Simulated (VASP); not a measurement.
The system is LuBeSi4.

```
Lu Be Si
1.0
     3.04420    0.00000    0.00000
    -1.52210    2.63636    0.00000
     0.00000    0.00000   11.51487
Lu Be Si
1 1 4
Cartesian
  0.0000 0.0000 0.0000
  0.0000 0.0000 5.7574
  1.5221 0.8788 10.0400
  1.5221 0.8788 4.3423
  0.0000 1.7576 7.1726
  0.0000 1.7576 1.4749
```

```yaml
Program: VASP 6.6.1
Task: relaxation of cell and atoms
Functional: PBE
Potentials_or_basis: VASP PAW PBE potentials, release 64 (Lu, Be, Si)
Cutoff: 600 eV
k_mesh: 6 × 6 × 2
Occupations: gaussian, width 0.1 eV
Spin: no spin polarisation
```

At the start: pressure 32.5 GPa; volume 15.40 Å³/atom.

Q: How do energy, volume and symmetry change on relaxing?

A: Over 21 steps the energy falls by 1273.9 meV/atom and the volume is 15.84 Å³/atom (+2.9 %); space group P-3m1 (No. 164, to 0.05 Å).

The path:
| step | energy change (eV) | largest force (eV/Å) | pressure (GPa) | volume (Å³) |
| --- | --- | --- | --- | --- |
| 1 | 0.0000 | 8.9062 | 32.52 | 92.41 |
| 2 | -4.1010 | 0.5517 | -11.39 | 140.76 |
| 3 | -4.8337 | 1.7322 | -6.41 | 123.11 |
| 4 | -4.8422 | 1.8964 | -5.33 | 121.55 |
| 5 | -4.8417 | 1.9734 | -4.92 | 120.87 |
| 6 | -5.4792 | 2.0382 | -3.86 | 113.30 |
| 7 | -6.7891 | 1.8347 | 4.89 | 92.49 |
| 8 | -6.7204 | 2.2186 | 13.98 | 84.21 |
| 9 | -6.8296 | 1.9822 | 8.21 | 88.89 |
| 10 | -7.1522 | 1.7325 | 7.76 | 88.45 |
| 11 | -7.3053 | 0.9258 | 8.67 | 87.85 |
| 12 | -7.3088 | 1.0926 | 8.41 | 87.94 |
| 13 | -7.4906 | 0.9105 | 3.60 | 91.80 |
| 14 | -7.5601 | 0.7013 | -1.69 | 97.26 |
| 15 | -7.5618 | 0.7277 | -1.06 | 96.50 |
| 16 | -7.5876 | 0.5579 | -0.82 | 96.27 |
| 17 | -7.6195 | 0.3794 | -0.01 | 95.56 |
| 18 | -7.6338 | 0.2741 | -0.02 | 95.37 |
| 19 | -7.6394 | 0.1531 | -0.01 | 95.14 |
| 20 | -7.6422 | 0.0753 | 0.06 | 95.10 |
| 21 | -7.6432 | 0.0241 | 0.10 | 95.06 |

Final structure:
```yaml
crystal:
  lattice:
    - [3.05930, 0.00000, 0.00000]
    - [-1.52965, 2.64944, 0.00000]
    - [0.00000, 0.00000, 11.72786]
  atoms:
    - { symbol: Lu, position: [0.00000, 0.00000, 0.00000] }
    - { symbol: Be, position: [0.00000, 0.00000, 0.50000] }
    - { symbol: Si, position: [0.66667, 0.33333, 0.79697] }
    - { symbol: Si, position: [0.66667, 0.33333, 0.36007] }
    - { symbol: Si, position: [0.33333, 0.66667, 0.63993] }
    - { symbol: Si, position: [0.33333, 0.66667, 0.20303] }
```

Caveat: the k points lie up to 0.40 Å⁻¹ apart in the final cell.

Cost: the PBE cell relaxation behind this (6 atoms in its input) needed 24 min of wall time on one MPI rank of AMD EPYC 7R13 (Zen 3). Launch command: `mpirun -np 1 vasp_std > vasp.out`. The host was shared with other jobs.

A closer look at the VASP input:

The output of the VASP run above holds a warning:

```
Your highest band is occupied at some k-points! Unless you are
performing a calculation for an insulator or semiconductor, without
unoccupied bands, you have included TOO FEW BANDS!! Please increase
the parameter NBANDS in file INCAR to ensure that the highest band
is unoccupied at all k-points. It is always recommended to include
a few unoccupied bands to accelerate the convergence of
molecular-dynamics runs (even for insulators or semiconductors),
since the presence of unoccupied bands improves wavefunction
prediction and helps to suppress 'band-crossings'.
```

With 25 bands the highest one wasn't always empty. A run without an empty band can't tell whether further states should be occupied, and if they should, its results are off.

The run was repeated with this line in the INCAR, and nothing else changed:

```
NBANDS = 35
```

The warning no longer appears.

|  | first run | second run |
| --- | --- | --- |
| relaxed volume per atom (Å³) | 15.84 | 15.85 |
| relaxed length of the first cell vector (Å) | 3.059 | 3.060 |
| relaxed length of the third cell vector (Å) | 11.728 | 11.734 |

Here the values hardly move, which could only be known by checking.

Both runs used VASP 6.6.1, the later one in a build with local bug fixes. The second took 16 min on one core of an Intel Xeon Platinum 8375C, on a shared host.
